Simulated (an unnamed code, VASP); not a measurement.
## Ge (Germanium): VASP beside the unnamed code

One calculation is typed for both programs; each brings its own data sets. How far apart do they land? The cell is taken from a series of runs on this material, whose earlier steps may have relaxed, scaled, displaced or heated it; both programs get it as it stands.

Calculated with the unnamed code; plane waves, with VASP 6.6.1 beside it; G0W0 gap at HSE06 form with 40 % exact exchange, screening 0.2078 1/A.

### Step 1. Starting point

Symmetry: Fd-3m, No. 227, cubic system. Conventional cell: a = 5.658 Å, b = 5.658 Å, c = 5.658 Å, α = 90.00°, β = 90.00°, γ = 90.00°. Nearest to Ge lie 4 Ge at 2.45 Å.

### Step 2. VASP: G0W0 gap, HSE06 form with 40 % exact exchange, screening 0.2078 1/A

Quasiparticle shifts depend on high empty states and on the cores, so they are the hardest test of two PAW sets.

Lines of VASP's logs that name or quote its potential files are left out.

The run reads the wave functions of an earlier VASP run, which isn't shown here.

INCAR

```
SYSTEM = Ge
PREC = Accurate
ENCUT = 400
ISMEAR = 0
SIGMA = 0.01
LREAL = .FALSE.
LHFCALC = .TRUE.
AEXX = 0.25
GGA = PE
HFSCREEN = 0.2
LASPH = .TRUE.
NBANDS = 208
PRECFOCK = Fast
ALGO = EVGW0
NELMGW = 1
ENCUTGW = 150
NOMEGA = 64
NBANDSGW = 24
LWAVE = .FALSE.
LCHARG = .FALSE.
```

POSCAR

```
Ge
1.0
    0.0000000000      2.8289100000      2.8289100000
    2.8289100000      0.0000000000      2.8289100000
    2.8289100000      2.8289100000      0.0000000000
Ge
2
Direct
    0.0000000000      0.0000000000      0.0000000000
    0.2500000000      0.2500000000      0.2500000000
```

KPOINTS

```
Automatic mesh
0
Gamma
6 6 6
0 0 0
```

PAW data sets: Ge_d_GW (PBE family, release 64).

The run is started by

```console
mpirun -np 8 vasp_std
```

Numbers of over 12 decimals in the logs are rounded to 6 here.

Output:

```text
[banner, memory and clock lines left out]
running    8 mpi-ranks, on    1 nodes
 distrk:  each k-point on    8 cores,    1 groups
 distr:  one band on    1 cores,    8 groups

 POSCAR found type information on POSCAR Ge
 POSCAR found :  1 types and       2 ions
|                                                                             |
|           W    W    AA    RRRRR   N    N  II  N    N   GGGG   !!!           |
|           W    W   A  A   R    R  NN   N  II  NN   N  G    G  !!!           |
|           W    W  A    A  R    R  N N  N  II  N N  N  G       !!!           |
|           W WW W  AAAAAA  RRRRR   N  N N  II  N  N N  G  GGG   !            |
|           WW  WW  A    A  R   R   N   NN  II  N   NN  G    G                |
|           W    W  A    A  R    R  N    N  II  N    N   GGGG   !!!           |
|                                                                             |
|     For optimal performance we recommend to set                             |
|       NCORE = 2 up to number-of-cores-per-socket                            |
|     NCORE specifies how many cores store one orbital (NPAR=cpu/NCORE).      |
|     This setting can greatly improve the performance of VASP for DFT.       |
|     The default, NCORE=1 might be grossly inefficient on modern             |
|     multi-core architectures or massively parallel machines. Do your [...]  |
|     Unfortunately you need to use the default for GW and RPA                |
|     calculations (for HF NCORE is supported but not extensively tested      |
|     yet).                                                                   |
|                                                                             |

|                                                                             |
|           W    W    AA    RRRRR   N    N  II  N    N   GGGG   !!!           |
|           W    W   A  A   R    R  NN   N  II  NN   N  G    G  !!!           |
|           W    W  A    A  R    R  N N  N  II  N N  N  G       !!!           |
|           W WW W  AAAAAA  RRRRR   N  N N  II  N  N N  G  GGG   !            |
|           WW  WW  A    A  R   R   N   NN  II  N   NN  G    G                |
|           W    W  A    A  R    R  N    N  II  N    N   GGGG   !!!           |
|                                                                             |
|     The default for ENCUTGWSOFT is different in this version of VASP.       |
|     please manually set ENCUTGWSOFT =150 in the INCAR file.                 |
|                                                                             |

 LDA part: xc-table for (Slater+PW92), standard interpolation
 found WAVECAR, reading the header
 POSCAR, INCAR and KPOINTS ok, starting setup
 FFT: planning ... GRIDC
 FFT: planning ... GRID_SOFT
 FFT: planning ... GRID
 reading WAVECAR
 the WAVECAR file was read successfully
 initial charge from wavefunction

 The Fermi energy was updated, please check that it is located mid-gap
 values below the HOMO (VB) or above the LUMO (CB) will cause erroneous energies
 E-fermi :   3.0207

 calculate exact exchange contribution
 the WAVEDER file was read successfully
energies w=
    0.000    0.000    0.347    0.000    0.692    0.000    1.037    0.000
    1.379    0.000    1.718    0.000    2.053    0.000    2.385    0.000
    2.712    0.000    3.035    0.000    3.353    0.000    3.667    0.000
    3.976    0.000    4.281    0.000    4.583    0.000    4.881    0.000
    5.176    0.000    5.468    0.000    5.758    0.000    6.047    0.000
    6.335    0.000    6.622    0.000    6.910    0.000    7.199    0.000
    7.489    0.000    7.782    0.000    8.079    0.000    8.380    0.000
    8.686    0.000    8.998    0.000    9.318    0.000    9.647    0.000
    9.985    0.000   10.335    0.000   10.699    0.000   11.078    0.000
   11.474    0.000   11.890    0.000   12.328    0.000   12.793    0.000
   13.287    0.000   13.815    0.000   14.382    0.000   14.996    0.000
   15.662    0.000   16.390    0.000   17.191    0.000   18.078    0.000
   19.069    0.000   20.184    0.000   21.451    0.000   22.904    0.000
   24.590    0.000   26.573    0.000   28.939    0.000   31.811    0.000
   35.372    0.000   39.902    0.000   45.853    0.000   54.008    0.000
   65.850    0.000   84.572    0.000  118.534    0.000  198.836    0.000
 responsefunction array rank=     200
 LDA part: xc-table for (Slater+PW92), standard interpolation

 allocating   8 responsefunctions rank=   200
 shmem allocating  64 responsefunctions rank=   200
 response function shared by NCSHMEM nodes    1
 Doing            8  frequencies on each core in blocks of           64
NQ=   1    0.0000    0.0000    0.0000,
|.........|.........|.........|.........|.........|.........|.........|.........
 performed       1333000 updates of chi_q(r,r)
 total number of BLAS operations        304.59 Gflops
NQ=   2    0.1667    0.0000    0.0000,
|.........|.........|.........|.........|.........|.........|.........|.........
 performed       3344000 updates of chi_q(r,r)
 total number of BLAS operations        780.76 Gflops
NQ=   3    0.3333    0.0000    0.0000,
|.........|.........|.........|.........|.........|.........|.........|.........
 performed       5355000 updates of chi_q(r,r)
 total number of BLAS operations       1319.79 Gflops
NQ=   4    0.5000    0.0000    0.0000,
|.........|.........|.........|.........|.........|.........|.........|.........
 performed       7127000 updates of chi_q(r,r)
 total number of BLAS operations       1779.19 Gflops
NQ=   5    0.1667    0.1667    0.0000,
|.........|.........|.........|.........|.........|.........|.........|.........
 performed       9138000 updates of chi_q(r,r)
 total number of BLAS operations       2306.50 Gflops
NQ=   6    0.3333    0.1667    0.0000,
|.........|.........|.........|.........|.........|.........|.........|.........
 performed      12008000 updates of chi_q(r,r)
 total number of BLAS operations       3135.53 Gflops
NQ=   7    0.5000    0.1667    0.0000,
|.........|.........|.........|.........|.........|.........|.........|.........
 performed      14878000 updates of chi_q(r,r)
 total number of BLAS operations       3964.55 Gflops
NQ=   8   -0.3333    0.1667    0.0000,
|.........|.........|.........|.........|.........|.........|.........|.........
 performed      17748000 updates of chi_q(r,r)
 total number of BLAS operations       4793.58 Gflops
NQ=   9   -0.1667    0.1667    0.0000,
|.........|.........|.........|.........|.........|.........|.........|.........
 performed      20299000 updates of chi_q(r,r)
 total number of BLAS operations       5484.54 Gflops
NQ=  10    0.3333    0.3333    0.0000,
|.........|.........|.........|.........|.........|.........|.........|.........
 performed      22310000 updates of chi_q(r,r)
 total number of BLAS operations       6090.32 Gflops
NQ=  11    0.5000    0.3333    0.0000,
|.........|.........|.........|.........|.........|.........|.........|.........
 performed      25180000 updates of chi_q(r,r)
 total number of BLAS operations       6936.89 Gflops
NQ=  12   -0.3333    0.3333    0.0000,
|.........|.........|.........|.........|.........|.........|.........|.........
 performed      27731000 updates of chi_q(r,r)
 total number of BLAS operations       7642.96 Gflops
NQ=  13    0.5000    0.5000    0.0000,
|.........|.........|.........|.........|.........|.........|.........|.........
 performed      29363000 updates of chi_q(r,r)
 total number of BLAS operations       8114.45 Gflops
NQ=  14    0.5000    0.3333    0.1667,
|.........|.........|.........|.........|.........|.........|.........|.........
 performed      32533000 updates of chi_q(r,r)
 total number of BLAS operations       9020.36 Gflops
NQ=  15   -0.3333    0.3333    0.1667,
|.........|.........|.........|.........|.........|.........|.........|.........
 performed      35543000 updates of chi_q(r,r)
 total number of BLAS operations       9926.75 Gflops
NQ=  16   -0.3333    0.5000    0.1667,
|.........|.........|.........|.........|.........|.........|.........|.........
 performed      38104000 updates of chi_q(r,r)
 total number of BLAS operations      10713.84 Gflops
 resolving degeneracies of screened two electron integrals

 calculate QP shifts <psi_nk| G(iteration)W_0 |psi_nk>: iteration 1
 entering main loop
```

OUTCAR, selected parts (step 2):

```text
ion  position               nearest neighbor table
   1  0.000  0.000  0.000-   2 2.45   2 2.45   2 2.45   2 2.45
   2  0.250  0.250  0.250-   1 2.45   1 2.45   1 2.45   1 2.45

  LATTYP: Found a face centered cubic cell.
 ALAT       =     5.6578200000

 Subroutine GETGRP returns: Found 48 space group operations
 (whereof 24 operations were pure point group operations)

The static configuration has the point symmetry T_d .
 The point group associated with its full space group is O_h .

 Found     16 irreducible k-points:

   k-points           NKPTS =     16   k-points in BZ     NKDIM =    216   number of bands    NBANDS=    208

   dimension x,y,z NGX =    28 NGY =   28 NGZ =   28
   dimension x,y,z NGXF=    56 NGYF=   56 NGZF=   56

   ENCUT  =  400.0 eV  29.40 Ry    5.42 a.u.   6.52  6.52  6.52*2*pi/ulx,y,z

   NELECT =      28.0000    total number of electrons

  energy-cutoff  :      400.00
  volume of cell :       45.28
      direct lattice vectors                 reciprocal lattice vectors
     0.000000000  2.828910000  2.828910000    -0.176746521  0.176746521  0.176746521
     2.828910000  0.000000000  2.828910000     0.176746521 -0.176746521  0.176746521
     2.828910000  2.828910000  0.000000000     0.176746521  0.176746521 -0.176746521

 k-points in reciprocal lattice and weights: Automatic mesh
   0.00000000  0.00000000  0.00000000       0.005
   0.16666667  0.00000000  0.00000000       0.037
   0.33333333  0.00000000  0.00000000       0.037
   0.50000000  0.00000000  0.00000000       0.019
   0.16666667  0.16666667  0.00000000       0.028
   0.33333333  0.16666667  0.00000000       0.111
   0.50000000  0.16666667  0.00000000       0.111
  -0.33333333  0.16666667  0.00000000       0.111
  -0.16666667  0.16666667  0.00000000       0.056
[...]
-0.33333333  0.33333333  0.16666667       0.111
  -0.33333333  0.50000000  0.16666667       0.056

 E-fermi :   3.0207

 QP shifts <psi_nk| G(iteration)W_0 |psi_nk>: iteration 1
 for sc-GW calculations column KS-energies equals QP-energies in previous step
 and V_xc(KS)=  KS-energies - (<T + V_ion + V_H > + <T+V_H+V_ion>^1  + <V_x>^1)
 k-point   1 :       0.0000    0.0000    0.0000
  band No.  KS-energies  QP-energies   sigma(KS)   V_xc(KS)     V^pw_x(r,r')   Z            occupation Imag(sigma)
    ...
     11     -11.4622     -10.9210     -11.9081     -12.7148     -17.8611       0.6709       2.0000       0.9379
     12       2.6057       2.3533     -12.5433     -12.2227     -13.0575       0.7873       2.0000       0.0730
     13       2.6057       2.3533     -12.5433     -12.2227     -13.0575       0.7873       2.0000       0.0730
     14       2.6057       2.3533     -12.5433     -12.2227     -13.0575       0.7873       2.0000       0.0730
     15       3.4892       3.6705     -11.8646     -12.0946      -8.2172       0.7883       0.0000      -0.0402
     16       5.8394       5.6645     -10.3747     -10.1502      -6.3329       0.7793       0.0000      -0.0835
     17       5.8394       5.6645     -10.3747     -10.1502      -6.3329       0.7793       0.0000      -0.0835
     18       5.8394       5.6645     -10.3747     -10.1502      -6.3329       0.7793       0.0000      -0.0835
    ...

 k-point   2 :       0.1667    0.0000    0.0000
  band No.  KS-energies  QP-energies   sigma(KS)   V_xc(KS)     V^pw_x(r,r')   Z            occupation Imag(sigma)
    ...
     11     -11.0891     -10.5675     -11.9501     -12.7223     -17.7603       0.6754       2.0000       0.9115
     12      -0.6772      -0.7466     -12.2477     -12.1568     -13.6257       0.7631       2.0000       0.1126
     13       2.0551       1.8123     -12.3208     -12.0117     -12.9502       0.7853       2.0000       0.0747
     14       2.0551       1.8123     -12.3208     -12.0117     -12.9502       0.7853       2.0000       0.0747
     15       4.2768       4.2687     -10.8537     -10.8435      -7.1308       0.7868       0.0000      -0.0596
     16       6.5770       6.3814     -10.5452     -10.2923      -6.3133       0.7738       0.0000      -0.0939
     17       6.5770       6.3814     -10.5452     -10.2923      -6.3133       0.7738       0.0000      -0.0939
     18       7.5845       7.4054     -10.9035     -10.6712      -6.4188       0.7710       0.0000      -0.1087
    ...

 k-point   3 :       0.3333    0.0000    0.0000
  band No.  KS-energies  QP-energies   sigma(KS)   V_xc(KS)     V^pw_x(r,r')   Z            occupation Imag(sigma)
    ...
     11     -10.0508      -9.5793     -12.1002     -12.7831     -17.5120       0.6905       2.0000       0.8267
     12      -3.9999      -3.8905     -11.9279     -12.0767     -14.8597       0.7350       2.0000       0.2814
     13       1.3422       1.1139     -12.2025     -11.9097     -13.0972       0.7798       2.0000       0.0824
     14       1.3422       1.1139     -12.2025     -11.9097     -13.0972       0.7798       2.0000       0.0824
     15       3.6793       3.6564     -10.5788     -10.5498      -6.9841       0.7908       0.0000      -0.0606
     16       7.1381       6.9119     -10.2055      -9.9128      -5.7909       0.7727       0.0000      -0.1121
     17       7.1381       6.9119     -10.2055      -9.9128      -5.7909       0.7727       0.0000      -0.1121
     18      10.6244      10.1871      -9.5603      -8.9853      -4.1400       0.7604       0.0000      -0.2607
    ...

 k-point   4 :       0.5000    0.0000    0.0000
  band No.  KS-energies  QP-energies   sigma(KS)   V_xc(KS)     V^pw_x(r,r')   Z            occupation Imag(sigma)
    ...
     11      -9.1294      -8.7017     -12.3449     -12.9537     -17.3964       0.7026       2.0000       0.7340
     12      -5.7153      -5.5001     -11.6087     -11.9055     -15.2962       0.7251       2.0000       0.4393
     13       1.0737       0.8518     -12.1827     -11.8979     -13.1847       0.7790       2.0000       0.0855
     14       1.0737       0.8518     -12.1827     -11.8979     -13.1847       0.7790       2.0000       0.0855
     15       3.4356       3.4158     -10.5683     -10.5432      -7.0296       0.7917       0.0000      -0.0599
     16       7.0897       6.8562      -9.9532      -9.6519      -5.5645       0.7749       0.0000      -0.1138
     17       7.0897       6.8562      -9.9532      -9.6519      -5.5645       0.7749       0.0000      -0.1138
     18      10.5408       9.9857      -7.6137      -6.8957      -2.3959       0.7731       0.0000      -0.2496
    ...

[... 4 further parts left out ...]
```

### Correction: the share of exact exchange, and the frequency grid

The two programs did not start from the same functional. The comparison was meant to have 40 % exact exchange, as the headings say and as the unnamed code was given, but the INCAR of VASP's run of step 2 has AEXX = 0.25. That is a valid input, so VASP had no reason to object, and the first comparison says nothing about the programs. The ground state, the empty bands and the GW step all have to be run again with the right share.

The frequency grid is coarse too. With NOMEGA = 64 and the range left to VASP, the grid reaches 199 eV, and near 10 eV its points lie 0.35 eV apart. Unless CSHIFT is set, fewer frequencies also mean a wider broadening of the response, and a wide broadening shifts the quasiparticle levels.

The cure is more frequencies, with the end of the grid's dense part (OMEGAMAX) set by hand. CSHIFT is fixed as well, or the broadening would change with every grid. After a fresh ground state and empty bands, the GW step runs with these changes:

```diff
-AEXX = 0.25
+AEXX = 0.4
-HFSCREEN = 0.2
+HFSCREEN = 0.2078
-NOMEGA = 64
+NOMEGA = 384
+MAXMEM = 1400
+OMEGAMAX = 30
+CSHIFT = 0.2
```

MAXMEM only caps each rank's memory. Started by `mpirun -np 16 vasp_std`, it gives these band edges in OUTCAR:

```text
 k-point   1 :       0.0000    0.0000    0.0000
  band No.  KS-energies  QP-energies   sigma(KS)   V_xc(KS)     V^pw_x(r,r')   Z            occupation Imag(sigma)
    ...
     14       2.3951       2.2981     -12.5410     -12.4198     -13.1159       0.8004       2.0000       0.0027
    ...
 k-point   4 :       0.5000    0.0000    0.0000
  band No.  KS-energies  QP-energies   sigma(KS)   V_xc(KS)     V^pw_x(r,r')   Z            occupation Imag(sigma)
    ...
     15       3.6427       3.5297     -10.4391     -10.2984      -6.8891       0.8029       0.0000      -0.0465
```

One finer run alone wouldn't show convergence, so it is part of a series:

| run | NOMEGA | OMEGAMAX (eV) | CSHIFT (eV) | spacing near 10 eV (eV) | gap (eV) |
| --- | --- | --- | --- | --- | --- |
| first run | 64 | default | default | 0.35 | 1.062 |
| with AEXX mended | 64 | default | default | 0.44 | 1.248 |
| test | 192 | 30 | 0.4 | 0.30 | 1.243 |
| test | 192 | 30 | 0.2 | 0.30 | 1.232 |
| rerun | 384 | 30 | 0.2 | 0.15 | 1.232 |

Doubling the grid from 192 to 384 points moves the gap by under 1 meV. Halving the broadening from 0.4 to 0.2 eV moves it by 11 meV. So the frequency integration is now good to about 0.02 eV. The first run was on 8 MPI ranks of Intel Xeon 6975P-C (Granite Rapids), shared host. The new runs used another build of VASP 6.6.1, on 16 MPI ranks of AMD EPYC (Zen 3) in a virtual machine, shared host.

The quasiparticle gap on this mesh is 1.23 eV, not 1.06 eV: the first set-up put it 0.17 eV (14 %) too low. The smallest direct gap goes from 1.32 to 1.54 eV. Convergence in the bands, the response cutoff and the k mesh is a separate matter, which this test doesn't settle.

(Continued in part 2 of 2.)

[Lines on the potential files, build, host, timing and source positions are cut from VASP's logs without a mark.]

[Logs are printed without paths, hosts, clocks, repeated set-up lines and the standing remarks that a program may print on its own settings, such as how far it seeks lower states.]

[Hosts, paths, dates, database ids (printed as entryN), source tags and the programs' standing remarks are cut or masked in the printed files.]
